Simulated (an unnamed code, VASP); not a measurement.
# TiS2 in two plane-wave programs, part 2 of 3

One calculation is typed for both programs; each brings its own data sets. How far apart do they land? The cell is taken from a series of runs on this material, whose earlier steps may have relaxed, scaled, displaced or heated it; both programs get it as it stands.

VASP 6.6.1 and the unnamed code.

So far: The structure; the unnamed code: zone-centre phonons, LDA, pair 1.

### 3. VASP: zone-centre phonons, LDA, pair 1

Level of this step: LDA, no spin polarisation; plane waves and PAW (Ti_sv, S) (VASP).

The same cell, functional (in two slightly different forms), mesh and smearing now go to VASP, with its own data sets.

Lines of VASP's logs that name or quote its potential files are left out.

The input, INCAR:

```
SYSTEM = TiS2
PREC = Accurate
ENCUT = 500
EDIFF = 1E-08
NELM = 120
ISMEAR = 1
SIGMA = 0.2
LREAL = .FALSE.
ALGO = Normal
GGA = PW92
NBANDS = 18
LASPH = .TRUE.
LORBIT = 11
LWAVE = .FALSE.
LCHARG = .FALSE.
ISIF = 2
LDIPOL = .TRUE.
IDIPOL = 3
DIPOL = 0.5 0.5 0.339
LVHAR = .TRUE.
IBRION = 8
GGA_COMPAT = .FALSE.
NELMDL = -8
KPAR = 2
```

The input, POSCAR:

```
TiS2
1.0
    3.2204966814      0.0000000000      0.0000000000
   -1.6102483407      2.7890319389      0.0000000000
    0.0000000000      0.0000000000     29.5040000000
Ti S
1 2
Direct
    0.0000000000      0.0000000000      0.3389370933
    0.3333333333      0.6666666667      0.3884595257
    0.6666666667      0.3333333333      0.2894146609
```

The input, KPOINTS:

```
Automatic mesh
0
Gamma
15 15 1
0 0 0
```

Potentials, in the order of the species: Ti_sv and S (LDA family, release 64).

On the command line:

```bash
$ mpirun -np 2 vasp_std
```

Numbers of over 12 decimals in the logs are rounded to 6 here.

Output:

```text
[banner, memory and clock lines left out]
running    2 mpi-ranks, on    1 nodes
 distrk:  each k-point on    1 cores,    2 groups
 distr:  one band on    1 cores,    1 groups

 POSCAR found type information on POSCAR TiS
 POSCAR found :  2 types and       3 ions
|                                                                             |
|               ----> ADVICE to this user running VASP <----                  |
|                                                                             |
|     You enforced a specific xc type in the INCAR file but a different       |
|     [... a line on the potential file left out ...]
|     I HOPE YOU KNOW WHAT YOU ARE DOING!                                     |
|                                                                             |

 LDA part: xc-table for (Slater(with rela. corr.)+PW92), standard interpolation
 POSCAR, INCAR and KPOINTS ok, starting setup
 FFT: planning ... GRIDC
 FFT: planning ... GRID_SOFT
 FFT: planning ... GRID
 WAVECAR not read
 entering main loop
       N       E                     dE             d eps       ncg     rms          rms(c)
DAV:   1     0.178707273205E+03    0.17871E+03   -0.10726E+04  1188   0.990E+02
DAV:   2     0.110822098659E+01   -0.17760E+03   -0.17419E+03  1280   0.251E+02
DAV:   3    -0.237335699055E+02   -0.24842E+02   -0.24582E+02  1660   0.880E+01
DAV:   4    -0.248679909114E+02   -0.11344E+01   -0.11323E+01  1302   0.179E+01
DAV:   5    -0.249445459969E+02   -0.76555E-01   -0.76543E-01  1524   0.379E+00
DAV:   6    -0.249453134043E+02   -0.76741E-03   -0.76738E-03  1402   0.473E-01
DAV:   7    -0.249453464223E+02   -0.33018E-04   -0.33018E-04  1480   0.760E-02
DAV:   8    -0.249453466726E+02   -0.25027E-06   -0.24995E-06  1422   0.826E-03    0.158E+01
DAV:   9    -0.227954180186E+02    0.21499E+01   -0.26570E+01  1230   0.452E+01    0.103E+01
DAV:  10    -0.221928385963E+02    0.60258E+00   -0.15962E+01  1298   0.323E+01    0.639E+00
DAV:  11    -0.218195488347E+02    0.37329E+00   -0.33810E+00  1120   0.157E+01    0.218E+00
DAV:  12    -0.217873533586E+02    0.32195E-01   -0.18857E-01  1158   0.385E+00    0.885E-01
DAV:  13    -0.217795799950E+02    0.77734E-02   -0.27586E-02  1252   0.132E+00    0.481E-01
DAV:  14    -0.217798988433E+02   -0.31885E-03   -0.57811E-03  1188   0.566E-01    0.347E-01
[...]
DAV:  25    -0.217793923445E+02   -0.90470E-05   -0.60290E-07  1154   0.430E-03    0.951E-04
DAV:  26    -0.217793949880E+02   -0.26434E-05   -0.10356E-07  1256   0.232E-03    0.583E-04
DAV:  27    -0.217793972326E+02   -0.22447E-05   -0.71754E-08  1056   0.161E-03    0.420E-04
DAV:  28    -0.217793977437E+02   -0.51110E-06   -0.11116E-08  1020   0.949E-04    0.948E-05
DAV:  29    -0.217793979799E+02   -0.23613E-06   -0.13896E-09   848   0.189E-04    0.701E-05
DAV:  30    -0.217793981073E+02   -0.12747E-06   -0.48960E-10   772   0.153E-04    0.519E-05
DAV:  31    -0.217793981266E+02   -0.19293E-07    0.95369E-11   740   0.674E-05    0.144E-05
DAV:  32    -0.217793981318E+02   -0.52228E-08    0.16201E-10   640   0.358E-05
   1 F= -.21779398E+02 E0= -.21779833E+02  d E =0.130547E-02
 Linear response reoptimize wavefunctions to high precision
DAV:   1    -0.217793981337E+02   -0.18831E-08    0.18279E-10   724   0.313E-05
DAV:   2    -0.217793981338E+02   -0.34561E-10    0.19145E-10   628   0.118E-05
 Linear response DOF=           4
 Linear response progress:
  Degree of freedom:   1/  4
       N       E                     dE             d eps       ncg     rms          rms(c)
RMM:   1    -0.684879034837E+00   -0.68488E+00    0.14472E+01  2323   0.125E+02
RMM:   2    -0.656846098033E+00    0.28033E-01   -0.28063E-01  3955   0.442E+00    0.251E-01
RMM:   3    -0.654654153937E+00    0.21919E-02   -0.24565E-02  4610   0.104E+00    0.126E-01
RMM:   4    -0.654885158001E+00   -0.23100E-03   -0.15030E-02  5350   0.501E-01    0.322E-02
RMM:   5    -0.656119044498E+00   -0.12339E-02   -0.14810E-03  5662   0.190E-01    0.148E-02
RMM:   6    -0.656698475843E+00   -0.57943E-03   -0.39164E-04  5647   0.858E-02    0.595E-03
RMM:   7    -0.656814947229E+00   -0.11647E-03   -0.92000E-05  5621   0.434E-02    0.429E-03
RMM:   8    -0.656894344773E+00   -0.79398E-04   -0.36615E-05  5695   0.230E-02    0.949E-04
RMM:   9    -0.656894011420E+00    0.33335E-06   -0.21065E-05  6121   0.133E-02    0.420E-04
RMM:  10    -0.656900659806E+00   -0.66484E-05   -0.14237E-05  6032   0.795E-03    0.206E-04
RMM:  11    -0.656906481349E+00   -0.58215E-05   -0.10761E-05  6036   0.530E-03    0.120E-04
RMM:  12    -0.656908184481E+00   -0.17031E-05   -0.91156E-06  6101   0.391E-03    0.470E-05
RMM:  13    -0.656909780152E+00   -0.15957E-05   -0.74197E-06  6043   0.301E-03    0.254E-05
RMM:  14    -0.656909487309E+00    0.29284E-06   -0.63921E-06  6211   0.247E-03    0.337E-05
RMM:  15    -0.656909524792E+00   -0.37483E-07   -0.54049E-06  6205   0.210E-03    0.602E-05
RMM:  16    -0.656909579973E+00   -0.55182E-07   -0.47384E-06  6234   0.183E-03    0.754E-05
RMM:  17    -0.656910384113E+00   -0.80414E-06   -0.42145E-06  5548   0.165E-03    0.647E-05
RMM:  18    -0.656910176994E+00    0.20712E-06   -0.36561E-06  5641   0.150E-03    0.943E-05
RMM:  19    -0.656910191214E+00   -0.14220E-07   -0.33739E-06  5979   0.137E-03    0.102E-04
RMM:  20    -0.656910240242E+00   -0.49029E-07   -0.29812E-06  5964   0.125E-03    0.106E-04
RMM:  21    -0.656910306807E+00   -0.66565E-07   -0.26875E-06  6166   0.116E-03    0.114E-04
RMM:  22    -0.656910327240E+00   -0.20433E-07   -0.24248E-06  5044   0.108E-03    0.111E-04
 first order change of Fermi-energy   0.85312E-05
 force on displaced ion       1 direction 1 :  -3.233   0.000   0.000
 Linear response progress:
  Degree of freedom:   2/  4
       N       E                     dE             d eps       ncg     rms          rms(c)
RMM:   1    -0.772755765256E+00   -0.77276E+00    0.21334E+01   976   0.126E+02
RMM:   2    -0.791726699522E+00   -0.18971E-01   -0.28604E-01  1690   0.380E+00    0.523E-01
RMM:   3    -0.767578467632E+00    0.24148E-01   -0.74759E-02  1852   0.143E+00    0.435E-01
RMM:   4    -0.758089396762E+00    0.94891E-02   -0.17666E-02  1842   0.642E-01    0.120E-01
RMM:   5    -0.758269268599E+00   -0.17987E-03   -0.41408E-03  2049   0.319E-01    0.828E-02
RMM:   6    -0.758477969094E+00   -0.20870E-03   -0.99868E-04  2251   0.129E-01    0.854E-02
RMM:   7    -0.758559492001E+00   -0.81523E-04   -0.23430E-04  2350   0.590E-02    0.793E-02
RMM:   8    -0.760403105660E+00   -0.18436E-02   -0.29689E-04  2051   0.934E-02    0.900E-02
 first order change of Fermi-energy   0.17269E+00
 force on displaced ion       1 direction 3 :   0.000  -0.000 -39.875
 Linear response progress:
  Degree of freedom:   3/  4
       N       E                     dE             d eps       ncg     rms          rms(c)
RMM:   1    -0.110066571264E+00   -0.11007E+00   -0.16801E-01  9973   0.199E+00
RMM:   2    -0.937880780719E-01    0.16278E-01   -0.11224E-02  7970   0.646E-01    0.114E-01
RMM:   3    -0.943428994746E-01   -0.55482E-03   -0.13162E-03  8812   0.211E-01    0.535E-02
RMM:   4    -0.947736872602E-01   -0.43079E-03   -0.54965E-04  9744   0.991E-02    0.205E-02
RMM:   5    -0.949252197863E-01   -0.15153E-03   -0.11764E-04 10290   0.450E-02    0.939E-03
RMM:   6    -0.948986058105E-01    0.26614E-04   -0.26007E-05 10228   0.202E-02    0.372E-03
RMM:   7    -0.949089131545E-01   -0.10307E-04   -0.19840E-05 10154   0.102E-02    0.178E-03
RMM:   8    -0.949148071512E-01   -0.58940E-05    0.42785E-06 10347   0.538E-03    0.102E-03
RMM:   9    -0.949162081114E-01   -0.14010E-05   -0.43378E-06 10782   0.291E-03    0.262E-04
RMM:  10    -0.949156969981E-01    0.51111E-06    0.26667E-06 10727   0.150E-03    0.116E-04
RMM:  11    -0.949158354186E-01   -0.13842E-06   -0.32011E-06 10891   0.841E-04    0.102E-04
RMM:  12    -0.949154944837E-01    0.34093E-06    0.26184E-07 10897   0.462E-04    0.434E-05
RMM:  13    -0.949155172396E-01   -0.22756E-07   -0.13505E-06 10813   0.273E-04    0.268E-05
RMM:  14    -0.949155423200E-01   -0.25080E-07    0.65647E-08 11077   0.158E-04    0.824E-06
RMM:  15    -0.949155684109E-01   -0.26091E-07   -0.32916E-07 11010   0.948E-05    0.527E-06
RMM:  16    -0.949155887156E-01   -0.20305E-07    0.37392E-08 10924   0.592E-05    0.133E-06
RMM:  17    -0.949155922761E-01   -0.35605E-08   -0.88270E-08 10955   0.393E-05    0.126E-06
 first order change of Fermi-energy   0.33379E-03
 force on displaced ion       2 direction 1 :  -4.318  -0.000   0.002
 Linear response progress:
  Degree of freedom:   4/  4
       N       E                     dE             d eps       ncg     rms          rms(c)
RMM:   1    -0.210821423874E+00   -0.21082E+00   -0.39882E-01  2102   0.323E+00
RMM:   2    -0.150536006205E+00    0.60285E-01   -0.36283E-02  1965   0.893E-01    0.331E-01
RMM:   3    -0.146687593761E+00    0.38484E-02   -0.16489E-02  2014   0.561E-01    0.233E-01
RMM:   4    -0.144802180858E+00    0.18854E-02   -0.23322E-03  1847   0.319E-01    0.800E-02
RMM:   5    -0.145035388217E+00   -0.23321E-03   -0.84496E-04  1990   0.179E-01    0.761E-02
RMM:   6    -0.145165702781E+00   -0.13031E-03   -0.36645E-04  2102   0.114E-01    0.405E-02
RMM:   7    -0.145337899009E+00   -0.17220E-03   -0.12417E-04  2343   0.606E-02    0.150E-02
RMM:   8    -0.145426893795E+00   -0.88995E-04   -0.41570E-05  2358   0.318E-02    0.599E-03
RMM:   9    -0.145488032097E+00   -0.61138E-04   -0.90625E-06  2357   0.152E-02    0.332E-03
RMM:  10    -0.145525033312E+00   -0.37001E-04   -0.10701E-05  2339   0.795E-03    0.196E-03
RMM:  11    -0.145562271316E+00   -0.37238E-04   -0.14861E-05  2203   0.525E-03    0.514E-04
RMM:  12    -0.145576183370E+00   -0.13912E-04   -0.14202E-05  2313   0.293E-03    0.379E-04
RMM:  13    -0.145587713945E+00   -0.11531E-04   -0.91364E-06  2275   0.197E-03    0.287E-04
RMM:  14    -0.145589108991E+00   -0.13950E-05   -0.94170E-06  2236   0.153E-03    0.208E-04
[...]
RMM:  22    -0.145582585887E+00    0.56877E-07   -0.18040E-07  2303   0.382E-05    0.432E-06
RMM:  23    -0.145582616695E+00   -0.30807E-07    0.50730E-08  2433   0.263E-05    0.245E-06
RMM:  24    -0.145582651952E+00   -0.35257E-07   -0.56780E-08  2272   0.223E-05    0.249E-06
RMM:  25    -0.145582678207E+00   -0.26255E-07    0.90764E-08  2399   0.184E-05    0.808E-07
RMM:  26    -0.145582735573E+00   -0.57366E-07   -0.21982E-08  2355   0.163E-05    0.103E-06
RMM:  27    -0.145582759246E+00   -0.23673E-07    0.10188E-07  2229   0.148E-05    0.116E-06
RMM:  28    -0.145582778420E+00   -0.19174E-07   -0.10431E-08  2215   0.145E-05    0.105E-07
RMM:  29    -0.145582784321E+00   -0.59010E-08    0.66079E-08  2049   0.140E-05    0.141E-07
 first order change of Fermi-energy  -0.15667E+00
 force on displaced ion       2 direction 3 :   0.000  -0.000  -5.422
 Linear response finished
```

Hardware: 2 MPI ranks of Intel Xeon Platinum 8375C at 2.90GHz (Ice Lake), shared host.

OUTCAR, selected parts (step 3):

```text
ion  position               nearest neighbor table
   1  0.000  0.000  0.339-   3 2.36   2 2.36   3 2.36   2 2.36   3 2.36   2 2.36
   2  0.333  0.667  0.388-   1 2.36   1 2.36   1 2.36
   3  0.667  0.333  0.289-   1 2.36   1 2.36   1 2.36

  LATTYP: Found a hexagonal cell.
 ALAT       =     3.2204966814
 C/A-ratio  =     9.1613197959

 Subroutine GETGRP returns: Found 12 space group operations
 (whereof  6 operations were pure point group operations)

The static configuration has the point symmetry C_3v.
 The point group associated with its full space group is D_3d.

 Found     27 irreducible k-points:

   k-points           NKPTS =     27   k-points in BZ     NKDIM =     27   number of bands    NBANDS=     18

   dimension x,y,z NGX =    24 NGY =   24 NGZ =  216
   dimension x,y,z NGXF=    48 NGYF=   48 NGZF=  432

   ENCUT  =  500.0 eV  36.75 Ry    6.06 a.u.   5.87  5.87 53.79*2*pi/ulx,y,z

   NELECT =      24.0000    total number of electrons

 k-points in reciprocal lattice and weights: Automatic mesh
   0.00000000  0.00000000  0.00000000       0.004
   0.06666667  0.00000000  0.00000000       0.027
   0.13333333  0.00000000  0.00000000       0.027
   0.20000000  0.00000000  0.00000000       0.027
   0.26666667  0.00000000  0.00000000       0.027
   0.33333333  0.00000000  0.00000000       0.027
   0.40000000  0.00000000  0.00000000       0.027
   0.46666667  0.00000000  0.00000000       0.027
   0.06666667  0.06666667  0.00000000       0.027
[...]
0.33333333  0.26666667  0.00000000       0.053
   0.33333333  0.33333333  0.00000000       0.009

 dipolmoment           0.000000      0.000000      0.000000 electrons x Angstroem

 average (electrostatic) potential at core
       1 -84.6217       2 -95.0732       3 -95.0732

  Total        1.7012137      1.7012137     -0.0179869      0.0000000      0.0000000      0.0000000
  in kB       10.2851875     10.2851875     -0.1087450      0.0000000      0.0000000      0.0000000
  external PRESSURE =       6.8205433 kB  Pullay stress =       0.0000000 kB

  energy-cutoff  :      500.00
  volume of cell :      265.01
      direct lattice vectors                 reciprocal lattice vectors
     3.220496681  0.000000000  0.000000000     0.310511110  0.179273673  0.000000000
    -1.610248341  2.789031939  0.000000000     0.000000000  0.358547346  0.000000000
     0.000000000  0.000000000 29.504000000     0.000000000  0.000000000  0.033893709

 POSITION                                       TOTAL-FORCE (eV/Angst)
 -----------------------------------------------------------------------------------
      0.00000      0.00000     10.00000         0.000000      0.000000      0.000000
     -0.00000      1.85935     11.46111         0.000000     -0.000000      0.003097
      1.61025      0.92968      8.53889        -0.000000      0.000000     -0.003097
 -----------------------------------------------------------------------------------
    total drift:                                0.000000     -0.000000      0.000007

 Eigenvectors and eigenvalues of the dynamical matrix
 ----------------------------------------------------

   1 f  =   15.025489 THz    94.407934 2PiTHz  501.196376 cm-1    62.140403 meV
             X         Y         Z           dx          dy          dz
      0.000000  0.000000 10.000000     0.000000    0.000000    0.958172
     -0.000000  1.859355 11.461110     0.000000    0.000000   -0.202369
      1.610248  0.929677  8.538890    -0.000000   -0.000000   -0.202369

   2 f  =   10.296480 THz    64.694689 2PiTHz  343.453588 cm-1    42.582799 meV
             X         Y         Z           dx          dy          dz
      0.000000  0.000000 10.000000     0.000000   -0.000000    0.000000
     -0.000000  1.859355 11.461110     0.000000   -0.000000   -0.707107
      1.610248  0.929677  8.538890    -0.000000    0.000000    0.707107

   3 f  =    7.317307 THz    45.975994 2PiTHz  244.079082 cm-1    30.261936 meV
             X         Y         Z           dx          dy          dz
      0.000000  0.000000 10.000000    -0.000000    0.000000   -0.000000
     -0.000000  1.859355 11.461110     0.000056   -0.707107   -0.000000
      1.610248  0.929677  8.538890    -0.000056    0.707107   -0.000000

   4 f  =    7.317307 THz    45.975994 2PiTHz  244.079082 cm-1    30.261936 meV
             X         Y         Z           dx          dy          dz
      0.000000  0.000000 10.000000    -0.000000    0.000000   -0.000000
     -0.000000  1.859355 11.461110    -0.707107   -0.000056   -0.000000
      1.610248  0.929677  8.538890     0.707107    0.000056    0.000000

   5 f  =    5.365127 THz    33.710089 2PiTHz  178.961383 cm-1    22.188374 meV
             X         Y         Z           dx          dy          dz
      0.000000  0.000000 10.000000     0.000013   -0.757128   -0.000000
     -0.000000  1.859355 11.461110    -0.000008    0.461929   -0.000000
      1.610248  0.929677  8.538890    -0.000008    0.461929   -0.000000

   6 f  =    5.365127 THz    33.710089 2PiTHz  178.961383 cm-1    22.188374 meV
             X         Y         Z           dx          dy          dz
      0.000000  0.000000 10.000000     0.757128    0.000013    0.000000
     -0.000000  1.859355 11.461110    -0.461929   -0.000008    0.000000
      1.610248  0.929677  8.538890    -0.461929   -0.000008   -0.000000

   7 f/i=    0.003779 THz     0.023741 2PiTHz    0.126040 cm-1     0.015627 meV
             X         Y         Z           dx          dy          dz
      0.000000  0.000000 10.000000     0.493807    0.427682   -0.000000
     -0.000000  1.859355 11.461110     0.404689    0.350497   -0.000000
      1.610248  0.929677  8.538890     0.404689    0.350497   -0.000000

   8 f/i=    0.003779 THz     0.023741 2PiTHz    0.126040 cm-1     0.015627 meV
             X         Y         Z           dx          dy          dz
      0.000000  0.000000 10.000000    -0.427682    0.493807   -0.000000
     -0.000000  1.859355 11.461110    -0.350497    0.404689   -0.000000
      1.610248  0.929677  8.538890    -0.350497    0.404689   -0.000000

   9 f/i=    6.752270 THz    42.425762 2PiTHz  225.231475 cm-1    27.925131 meV
             X         Y         Z           dx          dy          dz
      0.000000  0.000000 10.000000     0.000000   -0.000000   -0.286193
     -0.000000  1.859355 11.461110     0.000000   -0.000000   -0.677530
      1.610248  0.929677  8.538890     0.000000   -0.000000   -0.677530

 ELASTIC MODULI CONTR FROM IONIC RELAXATION (kBar)
 Direction    XX          YY          ZZ          XY          YZ          ZX
 --------------------------------------------------------------------------------
 XX        -122.1824    -84.1096   -199.0468     -0.0000     60.4351      0.0000
 YY         -84.1096   -122.1824   -199.0468     -0.0000    -60.4351      0.0000
 ZZ        -199.0468   -199.0468   -384.1121     -0.0000     -0.0000      0.0000
 XY          -0.0000     -0.0000     -0.0000    -19.0364     -0.0000     53.0261
 YZ          60.4351    -60.4351     -0.0000     -0.0000   -191.8642      0.0000
 ZX           0.0000      0.0000      0.0000     53.0261      0.0000   -147.7050
 --------------------------------------------------------------------------------

 vacuum level on the upper side and lower side of the slab         2.386         2.386
```

This run has no spin polarisation, so a moment on Ti, if there is one, isn't seen. Energies printed during the response cycles are not total energies of the cell.

### 4. Comparison

Known differences besides the potentials themselves: the unnamed code cuts the interaction across the vacuum, VASP repeats the sheet with a dipole correction (LDIPOL); the cutoff is 420 eV in the unnamed code and 500 eV in VASP; VASP's log shows a relativistic correction to its local exchange, the unnamed code's none. Total energies have different zeros and are not compared.

Compared:

```
                              quantity  unnamed   VASP  difference
frequency 1 of the sorted lists (cm⁻¹)     0.0  -225.2      +225.2
```

That frequency is where the two lists differ most. Here are all the zone-centre modes by rising frequency (cm⁻¹; imaginary ones negative). Three are rigid translations and should lie at zero:

```
program                                                         modes
 unnamed      0.0, 0.0, 0.0, 178.7, 178.7, 244.0, 244.0, 343.8, 410.9
   VASP  -225.2, -0.1, -0.1, 179.0, 179.0, 244.1, 244.1, 343.5, 501.2
```

Not compared: the zone-centre modes one by one (VASP has an acoustic mode far from zero). Where the cell holds vacuum, a pressure given here is an average over it and none of the material.

### Correction: the dipole correction in a response run

The input of VASP's phonon run in step 3 combines linear response (IBRION = 8) with the dipole correction (LDIPOL). VASP doesn't warn of that, but in this version the combination can spoil the modes that move atoms along the normal. The modes show it: a free slab can be moved in any direction at no cost, so three of them must be zero, yet only two lie within 10 cm⁻¹ of zero.

The rerun leaves the dipole correction out. Changes to INCAR:

```diff
-LDIPOL = .TRUE.
-IDIPOL = 3
-DIPOL = 0.5 0.5 0.339
-LVHAR = .TRUE.
-KPAR = 2
+KPAR = 4
```

KPAR shares the k points among the ranks. Before and after:

| run | LDIPOL |
| --- | --- |
| first run | on |
| rerun | off |
| finite displacements | on |

The modes in cm⁻¹, with imaginary ones negative and each column sorted, so that a row need not be the same vibration throughout:

| no. | first run | rerun | finite displacements | unnamed code, unchanged |
| --- | --- | --- | --- | --- |
| 1 | -225.2 | -0.2 | -0.2 | 0.0 |
| 2 | -0.1 | -0.1 | -0.2 | 0.0 |
| 3 | -0.1 | -0.1 | -0.1 | 0.0 |
| 4 | 179.0 | 178.7 | 179.0 | 178.7 |
| 5 | 179.0 | 178.7 | 179.0 | 178.7 |
| 6 | 244.1 | 244.1 | 244.0 | 244.0 |
| 7 | 244.1 | 244.1 | 244.0 | 244.0 |
| 8 | 343.5 | 343.3 | 343.3 | 343.8 |
| 9 | 501.2 | 411.3 | 411.5 | 410.9 |

Finite displacements (IBRION = 6) are an independent check, and do work with the dipole correction. Row by row, the rerun and that check differ by at most 0.4 cm⁻¹. The first run was on 2 MPI ranks of Intel Xeon Platinum 8375C at 2.90GHz (Ice Lake), shared host. The new runs used another build of VASP 6.6.1, on 4 MPI ranks of AMD EPYC (Zen 5) in a virtual machine, shared host.

Row by row, the first run and the rerun differ most at no. 1 (-225.2 against -0.2 cm⁻¹) and no. 9 (501.2 against 411.3 cm⁻¹). Row by row, the rerun and the unnamed code differ by at most 0.6 cm⁻¹. The new values replace the first ones. The other numbers above are still those of the first settings.

[end of part 2 of 3]

[Lines on the potential files, build, host, timing and source positions are cut from VASP's logs without a mark.]

[Logs are printed without paths, hosts, clocks, repeated set-up lines and the standing remarks that a program may print on its own settings, such as how far it seeks lower states.]

[Hosts, paths, dates, database ids (printed as entryN), source tags and the programs' standing remarks are cut or masked in the printed files.]

[VASP runs that did not converge can be left out without a line of their own.]
